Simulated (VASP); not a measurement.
# SrO (Fm-3m) in VASP: notebook

One crystal, SrO, is run at these levels: PBEsol, LDA, PBE, PBE+D3(BJ); tasks: relaxation of cell and atoms.

Program: VASP 6.6.1. These are calculated values, not measurements. Logs are shortened: lines on timing, memory, paths and dates and some standing lists are left out, and cuts for length are marked.

**1. The crystal as given**

It takes space group Fm-3m (No. 225, cubic). Conventional cell: a = 5.161 Å, b = 5.161 Å, c = 5.161 Å, α = 90.00°, β = 90.00°, γ = 90.00°. Sr (site symmetry m-3m) is surrounded by 6 O at 2.58 Å. Around O (site symmetry m-3m) lie 6 Sr at 2.58 Å.

**2. Relaxation of cell and atoms, PBEsol**

The input, INCAR:

```
ALGO     = Normal         # electronic algorithm
EDIFF    = 1E-7           # SCF threshold, eV
EDIFFG   = -0.005         # ionic threshold
ENCUT    = 600            # plane-wave cutoff, eV
GGA      = PS             # functional
IBRION   = 2              # ionic algorithm
ISIF     = 3              # what is computed and relaxed
ISMEAR   = 0              # smearing method
LASPH    = True           # aspherical terms in the spheres
LCHARG   = False          # write CHGCAR
LREAL    = False          # projectors in reciprocal space
LWAVE    = False          # write WAVECAR
NELM     = 60             # most SCF steps
NSW      = 90             # ionic steps
PREC     = Accurate       # precision mode
SIGMA    = 0.02           # smearing width, eV
```

The input, KPOINTS:

```
k-points
0
Gamma
  8 8 8
```

The input, POSCAR:

```
SrO
1.0
    0.0000000000      2.5806600000      2.5806600000
    2.5806600000      0.0000000000      2.5806600000
    2.5806600000      2.5806600000      0.0000000000
Sr O
1 1
Direct
    0.0000000000      0.0000000000      0.0000000000
    0.5000000000      0.5000000000      0.5000000000
```

Potentials or basis: VASP PAW PBE potentials, release 64 (Sr_sv, O).

Launch:

```console
$ cat potpaw_PBE.64/Sr_sv/POTCAR potpaw_PBE.64/O/POTCAR > POTCAR
$ mpirun -np 1 vasp_std > vasp.out
```

OUTCAR:

```text
EDIFF = 1E-7
   EDIFFG = -0.005
   ENCUT = 600
   GGA = PS
   IBRION = 2
   ISIF = 3
   ISMEAR = 0
   LASPH = True
   LREAL = False
   NELM = 60
   NSW = 90
   PREC = Accurate

 ion  position               nearest neighbor table
   1  0.000  0.000  0.000-   2 2.58   2 2.58   2 2.58   2 2.58   2 2.58   2 2.58
   2  0.500  0.500  0.500-   1 2.58   1 2.58   1 2.58   1 2.58   1 2.58   1 2.58

  LATTYP: Found a face centered cubic cell.
 ALAT       =     5.1613200000

  Lattice vectors:

 A1 = (   0.0000000000,   2.5806600000,   2.5806600000)
 A2 = (   2.5806600000,   0.0000000000,   2.5806600000)
 A3 = (   2.5806600000,   2.5806600000,   0.0000000000)

Analysis of symmetry for initial positions (statically):
=====================================================================
 Subroutine PRICEL returns:
 Original cell was already a primitive cell.

 Routine SETGRP: Setting up the symmetry group for a
 face centered cubic supercell.

 Subroutine GETGRP returns: Found 48 space group operations
 (whereof 48 operations were pure point group operations)
 out of a pool of 48 trial point group operations.

The static configuration has the point symmetry O_h .

Analysis of symmetry for dynamics (positions and initial velocities):
=====================================================================
 Subroutine PRICEL returns:
 Original cell was already a primitive cell.

 Routine SETGRP: Setting up the symmetry group for a
 face centered cubic supercell.

 Subroutine GETGRP returns: Found 48 space group operations
 (whereof 48 operations were pure point group operations)
 out of a pool of 48 trial point group operations.

The dynamic configuration has the point symmetry O_h .

 Subroutine INISYM returns: Found 48 space group operations
 (whereof 48 operations are pure point group operations),
 and found     1 'primitive' translations

----------------------------------------------------------------------------------------

                                     Primitive cell

  volume of cell :      34.3734

  direct lattice vectors                    reciprocal lattice vectors
     0.000000000  2.580660000  2.580660000    -0.193748886  0.193748886  0.193748886
     2.580660000  0.000000000  2.580660000     0.193748886 -0.193748886  0.193748886
     2.580660000  2.580660000  0.000000000     0.193748886  0.193748886 -0.193748886

  length of vectors
     3.649604372  3.649604372  3.649604372     0.335582914  0.335582914  0.335582914

  position of ions in fractional coordinates (direct lattice)
     0.000000000  0.000000000  0.000000000
     0.500000000  0.500000000  0.500000000

  ion indices of the primitive-cell ions
   primitive index   ion index
                 1           1
                 2           2

----------------------------------------------------------------------------------------

 KPOINTS: k-points

Automatic generation of k-mesh.
 Grid dimensions read from file:
 generate k-points for:    8    8    8

 Generating k-lattice:

  Cartesian coordinates                     Fractional coordinates (reciprocal lattice)
    -0.024218611  0.024218611  0.024218611     0.125000000  0.000000000  0.000000000
     0.024218611 -0.024218611  0.024218611     0.000000000  0.125000000  0.000000000
     0.024218611  0.024218611 -0.024218611     0.000000000  0.000000000  0.125000000

  Length of vectors
     0.041947864  0.041947864  0.041947864

  Shift w.r.t. Gamma in fractional coordinates (k-lattice)
     0.000000000  0.000000000  0.000000000

 Subroutine IBZKPT returns following result:
 ===========================================

 Found     29 irreducible k-points:

 Following reciprocal coordinates:
            Coordinates               Weight
  0.000000  0.000000  0.000000      1.000000
  0.125000  0.000000  0.000000      8.000000
  0.250000  0.000000  0.000000      8.000000
  0.375000  0.000000  0.000000      8.000000
  0.500000  0.000000  0.000000      4.000000
  0.125000  0.125000  0.000000      6.000000
[... 16 lines left out ...]
  0.500000  0.250000  0.125000     48.000000
 -0.375000  0.250000  0.125000     24.000000
 [... further k-points ...]
   k-points           NKPTS =     29   k-points in BZ     NKDIM =     29   number of bands    NBANDS=     12
   number of dos      NEDOS =    301   number of ions     NIONS =      2
   total plane-waves  NPLWV =  27000
   dimension x,y,z NGX =    30 NGY =   30 NGZ =   30
   dimension x,y,z NGXF=    60 NGYF=   60 NGZF=   60
   ions per type =               1   1
   NGX,Y,Z   is equivalent  to a cutoff of  13.67, 13.67, 13.67 a.u.
   NGXF,Y,Z  is equivalent  to a cutoff of  27.33, 27.33, 27.33 a.u.
 SYSTEM =  unknown system
   PREC   = accura    normal or accurate (medium, high low for compatibility)
   ISTART =      0    job   : 0-new  1-cont  2-samecut
   ICHARG =      2    charge: 1-file 2-atom 10-const
   ISPIN  =      1    spin polarized calculation?
   LNONCOLLINEAR =      F non collinear calculations
   LSORBIT =      F    spin-orbit coupling
   LASPH  =      T    aspherical Exc in radial PAW
   ENCUT  =  600.0 eV  44.10 Ry    6.64 a.u.   7.29  7.29  7.29*2*pi/ulx,y,z
   NELM   =     60;   NELMIN=  2; NELMDL= -5     # of ELM steps
   EDIFF  = 0.1E-06   stopping-criterion for ELM
   LREAL  =      F    real-space projection
   EDIFFG = -.5E-02   stopping-criterion for IOM
   NSW    =     90    number of steps for IOM
   IBRION =      2    ionic relax: 0-MD 1-quasi-New 2-CG
   NFREE  =      1    steps in history (QN), initial steepest desc. (CG)
   ISIF   =      3    stress and relaxation
   ISYM   =      2    0-nonsym 1-usesym 2-fastsym
   POTIM  = 0.5000    time-step for ionic-motion
   TEBEG  =    0.0;   TEEND  =   0.0 temperature during run
   PSTRESS=    0.0 pullay stress
   NELECT =      16.0000    total number of electrons
   NUPDOWN=      -1.0000    fix difference up-down
   EMIN   =  10.00;   EMAX   =-10.00  energy-range for DOS
   EFERMI =   0.00;   METHOD = LEGACY
   ISMEAR =     0;   SIGMA  =   0.02  broadening in eV -4-tet -1-fermi 0-gaus
   EFERMI_NEDOS =   21; number of points for ismear=-14 and -15
   IALGO  =     38    algorithm
   IMIX   =      4    mixing-type and parameters
     AMIX     =   0.40;   BMIX     =  1.00
     AMIX_MAG =   1.60;   BMIX_MAG =  1.00
  volume/ion in A,a.u.               =      17.19       115.98
  Fermi-wavevector in a.u.,A,eV,Ry     =   1.268744  2.397579 21.901456  1.609712
  Thomas-Fermi vector in A             =   2.401823
   LORBIT       =      0    0 simple, 1 ext, 2 COOP (PROOUT), +10 PAW based schemes
   GGA     = PS    functional components
   LHFCALC =     F    Hartree Fock is set to
   AEXX    =    0.0000 exact exchange contribution
   IVDW    =     0    specifies the selected vdW correction
   LEPSILON=     F    determine dielectric tensor
   LRPA    =     F    only Hartree local field effects (RPA)
 conjugate gradient relaxation of ions
 non-spin polarized calculation
 Gauss-broadening in eV      SIGMA  =   0.02
  energy-cutoff  :      600.00
  volume of cell :       34.37
 maximum number of plane-waves:      1174
 NGX is ok and might be reduce to    30
   NGX = 15   NGY = 15   NGZ = 15

--------------------------------------- Ionic step        1  -------------------------------------------

 number of electron      15.9999998 magnetization

 Free energy of the ion-electron system (eV)
  ---------------------------------------------------
  ext. energy  EPLUGINS =         0.00000000
  ---------------------------------------------------
  free energy    TOTEN  =       -12.63900796 eV

  energy without entropy =      -12.63900796  energy(sigma->0) =      -12.63900796

------------------------ aborting loop because EDIFF is reached ----------------------------------------

  FORCE on cell =-STRESS in cart. coord.  units (eV):
  Direction    XX          YY          ZZ          XY          YZ          ZX
  --------------------------------------------------------------------------------------
  -------------------------------------------------------------------------------------
  Total       -0.3267030     -0.3267030     -0.3267030      0.0000000      0.0000000      0.0000000
  in kB      -15.2279451    -15.2279451    -15.2279451      0.0000000      0.0000000      0.0000000
  external PRESSURE =     -15.2279451 kB  Pullay stress =       0.0000000 kB

 VOLUME and BASIS-vectors are now :
 -----------------------------------------------------------------------------
  energy-cutoff  :      600.00
  volume of cell :       34.37
      direct lattice vectors                 reciprocal lattice vectors
     0.000000000  2.580660000  2.580660000    -0.193748886  0.193748886  0.193748886
     2.580660000  0.000000000  2.580660000     0.193748886 -0.193748886  0.193748886
     2.580660000  2.580660000  0.000000000     0.193748886  0.193748886 -0.193748886
[... 37 lines left out ...]
 POSITION                                       TOTAL-FORCE (eV/Angst)
 -----------------------------------------------------------------------------------
      2.56032      2.56032      0.00000         0.000000      0.000000      0.000000
      2.56032      2.56032      2.56032        -0.000000     -0.000000     -0.000000
 -----------------------------------------------------------------------------------
    total drift:                                0.000000      0.000000      0.000000

  FREE ENERGIE OF THE ION-ELECTRON SYSTEM (eV)
  ---------------------------------------------------
  free  energy   TOTEN  =       -12.6413329054 eV

  energy  without entropy=      -12.6413329054  energy(sigma->0) =      -12.64133291

--------------------------------------- Ionic step        3  -------------------------------------------

 number of electron      15.9999997 magnetization

 Free energy of the ion-electron system (eV)
  ---------------------------------------------------
  ext. energy  EPLUGINS =         0.00000000
  ---------------------------------------------------
  free energy    TOTEN  =       -12.64179183 eV

  energy without entropy =      -12.64179183  energy(sigma->0) =      -12.64179183

 E-fermi :   1.7090     XC(G=0): -10.3042

 val. band max:        1.5143127643   @ k =   0.0000   0.0000   0.0000
 cond. band min:       4.6667558174   @ k =   0.5000   0.5000   0.0000
 fundamental gap:      3.1524430531
 Fermi energy:         1.7090406585

 k-point     1 :       0.0000    0.0000    0.0000
  band No.  band energies     occupation
      1     -30.7025      2.00000
      2     -13.4906      2.00000
      3     -12.3491      2.00000
      4     -12.3491      2.00000
      5     -12.3491      2.00000
      6       1.5143      2.00000
      7       1.5143      2.00000
      8       1.5143      2.00000
      9       5.3778      0.00000
     10       7.6891      0.00000
     11       7.6891      0.00000
     12       7.6891      0.00000

 k-point     2 :       0.1250    0.0000    0.0000
  band No.  band energies     occupation
      1     -30.6815      2.00000
      2     -13.8570      2.00000
      3     -12.3618      2.00000
      4     -12.3618      2.00000
      5     -12.0340      2.00000
      6       1.0432      2.00000
      7       1.3117      2.00000
      8       1.3117      2.00000
      9       6.0909      0.00000
     10       7.5263      0.00000
     11       8.0007      0.00000
     12       8.0007      0.00000
[... 316 lines left out ...]
 k-point    24 :      -0.3750    0.2500    0.1250
  band No.  band energies     occupation
      1     -30.5348      2.00000
      2     -14.7050      2.00000
      3     -12.7568      2.00000
      4     -12.5900      2.00000
      5     -11.5209      2.00000
      6      -0.1038      2.00000
      7       0.6327      2.00000
      8       0.7142      2.00000
      9       7.8316      0.00000
     10       8.1820      0.00000
     11      10.8396      0.00000
     12      11.0496      0.00000

 [... further k-points ...]

------------------------ aborting loop because EDIFF is reached ----------------------------------------

  FORCE on cell =-STRESS in cart. coord.  units (eV):
  Direction    XX          YY          ZZ          XY          YZ          ZX
  --------------------------------------------------------------------------------------
  -------------------------------------------------------------------------------------
  Total        0.0000269      0.0000269      0.0000269      0.0000000      0.0000000     -0.0000000
  in kB        0.0012764      0.0012764      0.0012764      0.0000000      0.0000000     -0.0000000
  external PRESSURE =       0.0012764 kB  Pullay stress =       0.0000000 kB

 VOLUME and BASIS-vectors are now :
 -----------------------------------------------------------------------------
  energy-cutoff  :      600.00
  volume of cell :       33.80
      direct lattice vectors                 reciprocal lattice vectors
     0.000000000  2.566136831  2.566136831    -0.194845417  0.194845417  0.194845417
     2.566136831 -0.000000000  2.566136831     0.194845417 -0.194845417  0.194845417
     2.566136831  2.566136831  0.000000000     0.194845417  0.194845417 -0.194845417

 POSITION                                       TOTAL-FORCE (eV/Angst)
 -----------------------------------------------------------------------------------
      0.00000      0.00000      0.00000        -0.000000      0.000000     -0.000000
      2.56614      2.56614      2.56614         0.000000     -0.000000      0.000000
 -----------------------------------------------------------------------------------
    total drift:                                0.000000      0.000000      0.000000

  FREE ENERGIE OF THE ION-ELECTRON SYSTEM (eV)
  ---------------------------------------------------
  free  energy   TOTEN  =       -12.6417918254 eV

  energy  without entropy=      -12.6417918254  energy(sigma->0) =      -12.64179183

 reached required accuracy - stopping structural energy minimisation
```

It took 35 s on 1 thread of Intel Xeon Platinum 8488C (Sapphire Rapids), shared host; peak memory 0.18 GiB.

Results:

```yaml
Free_energy: -12.6418 eV
Relaxed_volume: 16.90 Å³/atom
Relaxed_cell: a = 3.629 Å, b = 3.629 Å, c = 3.629 Å, α = 60.00°, β = 60.00°, γ = 60.00°
Space_group_after_relaxing_to_0.05_Å: Fm-3m (No. 225)
Energy_gained_by_relaxing: 1.4 meV/atom
Ionic_steps: 3
Pressure_after_relaxing: 0.0 GPa
Band_gap_on_the_k_mesh: 3.15 eV, indirect (least direct gap 3.24 eV)
```

Step by step:
| step | energy change (eV) | largest force (eV/Å) | pressure (GPa) | volume (Å³) |
| --- | --- | --- | --- | --- |
| 1 | 0.0000 | 0.0000 | -1.52 | 34.37 |
| 2 | -0.0023 | 0.0000 | 0.65 | 33.57 |
| 3 | -0.0028 | 0.0000 | 0.00 | 33.80 |

Final structure:
```cif
data_structure
_symmetry_space_group_name_H-M 'P 1'
_symmetry_Int_Tables_number 1
_cell_length_a 3.6291
_cell_length_b 3.6291
_cell_length_c 3.6291
_cell_angle_alpha 60.000
_cell_angle_beta 60.000
_cell_angle_gamma 60.000
_cell_volume 33.80
loop_
_atom_site_label
_atom_site_type_symbol
_atom_site_fract_x
_atom_site_fract_y
_atom_site_fract_z
_atom_site_occupancy
Sr1 Sr 0.00000 0.00000 0.00000 1
O1 O 0.50000 0.50000 0.50000 1
```

Caveat: the PAW data sets were made with another functional, which shifts forces and pressure a little. Expect the measured gap to be larger: semilocal functionals such as PBEsol lack the derivative discontinuity.

**3. Relaxation of cell and atoms, LDA**

INCAR, as its differences from that of step 2:

```diff
@@ -4,3 +4,2 @@
 ENCUT    = 600            # plane-wave cutoff, eV
-GGA      = PS             # functional
 IBRION   = 2              # ionic algorithm
```

KPOINTS is that of step 2.

POSCAR is that of step 2.

Potentials or basis: VASP PAW LDA potentials, release 64 (Sr_sv, O).

Launch:

```console
$ cat potpaw_LDA.64/Sr_sv/POTCAR potpaw_LDA.64/O/POTCAR > POTCAR
$ mpirun -np 1 vasp_std > vasp.out
```

Wall time 32 s (1 thread of Intel Xeon Platinum 8488C (Sapphire Rapids), shared host); peak memory 0.16 GiB.

The run converged. Its results:

| Item | Value |
| --- | --- |
| Free energy | -13.3918 eV |
| Relaxed volume | 16.34 Å³/atom |
| Relaxed cell | a = 3.589 Å, b = 3.589 Å, c = 3.589 Å, α = 60.00°, β = 60.00°, γ = 60.00° |
| Space group after relaxing (to 0.05 Å) | Fm-3m (No. 225) |
| Energy gained by relaxing | 12.9 meV/atom |
| Ionic steps | 3 |
| Pressure after relaxing | 0.0 GPa |
| Band gap on the k mesh | 3.07 eV, indirect (least direct gap 3.12 eV) |

Step by step:
```csv
step,energy change (eV),largest force (eV/Å),pressure (GPa),volume (Å³)
1,0.0000,0.0000,-4.67,34.37
2,-0.0200,0.0000,2.54,31.94
3,-0.0258,0.0000,0.00,32.69
```

Final structure:
```
Sr O
1.0
     0.00000    2.53773    2.53773
     2.53773    0.00000    2.53773
     2.53773    2.53773    0.00000
Sr O
1 1
Direct
  0.00000 0.00000 0.00000
  0.50000 0.50000 0.50000
```

Levels at points of the mesh, in eV from the valence-band top:
```csv
k point,band 6,band 7,band 8,band 9,band 10,band 11
"(0.00, 0.00, 0.00)",0.00,0.00,0.00,4.08,6.19,6.19
"(0.50, 0.00, 0.00)",-2.32,-1.24,-1.24,6.61,8.58,9.03
"(0.50, 0.50, 0.00)",-0.35,-0.05,-0.05,3.07,8.06,10.45
```

A k mesh can miss the band edges. As with any semilocal functional, this LDA gap is likely too small.

**4. Relaxation of cell and atoms, PBE**

INCAR, as its differences from that of step 3:

```diff
@@ -4,2 +4,3 @@
 ENCUT    = 600            # plane-wave cutoff, eV
+GGA      = PE             # functional
 IBRION   = 2              # ionic algorithm
```

KPOINTS is that of step 3.

POSCAR is that of step 3.

Potentials or basis: VASP PAW PBE potentials, release 64 (Sr_sv, O).

Launch:

```console
$ cat potpaw_PBE.64/Sr_sv/POTCAR potpaw_PBE.64/O/POTCAR > POTCAR
$ mpirun -np 1 vasp_std > vasp.out
```

It took 38 s on 1 thread of Intel Xeon Platinum 8488C (Sapphire Rapids), shared host; peak memory 0.18 GiB.

The run converged. Its results:

```yaml
Free_energy: -12.0558 eV
Relaxed_volume: 17.61 Å³/atom
Relaxed_cell: a = 3.680 Å, b = 3.680 Å, c = 3.680 Å, α = 60.00°, β = 60.00°, γ = 60.00°
Space_group_after_relaxing_to_0.05_Å: Fm-3m (No. 225)
Energy_gained_by_relaxing: 2.9 meV/atom
Ionic_steps: 3
Pressure_after_relaxing: 0.0 GPa
Band_gap_on_the_k_mesh: 3.28 eV, indirect (least direct gap 3.39 eV)
```

The path:
```csv
step,energy change (eV),largest force (eV/Å),pressure (GPa),volume (Å³)
1,0.0000,0.0000,2.19,34.37
2,-0.0049,0.0000,-0.75,35.55
3,-0.0057,0.0000,0.00,35.23
```

Final structure:
```yaml
crystal:
  lattice:
    - [0.00000, 2.60188, 2.60188]
    - [2.60188, 0.00000, 2.60188]
    - [2.60188, 2.60188, 0.00000]
  atoms:
    - { symbol: Sr, position: [0.00000, 0.00000, 0.00000] }
    - { symbol: O, position: [0.50000, 0.50000, 0.50000] }
```

Levels at points of the mesh, in eV from the valence-band top:
| k point | band 4 | band 5 | band 6 | band 7 | band 8 | band 9 | band 10 | band 11 | band 12 |
| --- | --- | --- | --- | --- | --- | --- | --- | --- | --- |
| (0.00, 0.00, 0.00) | -14.19 | -14.19 | 0.00 | 0.00 | 0.00 | 3.73 | 6.13 | 6.13 | 6.13 |
| (0.50, 0.00, 0.00) | -14.27 | -13.01 | -2.10 | -1.07 | -1.07 | 6.40 | 8.17 | 8.64 | 8.64 |
| (0.50, 0.50, 0.00) | -14.52 | -14.52 | -0.49 | -0.11 | -0.11 | 3.28 | 7.54 | 9.94 | 10.06 |

A k mesh can miss the band edges. As with any semilocal functional, this PBE gap is likely too small.

(Part 1 of 2 ends here.)
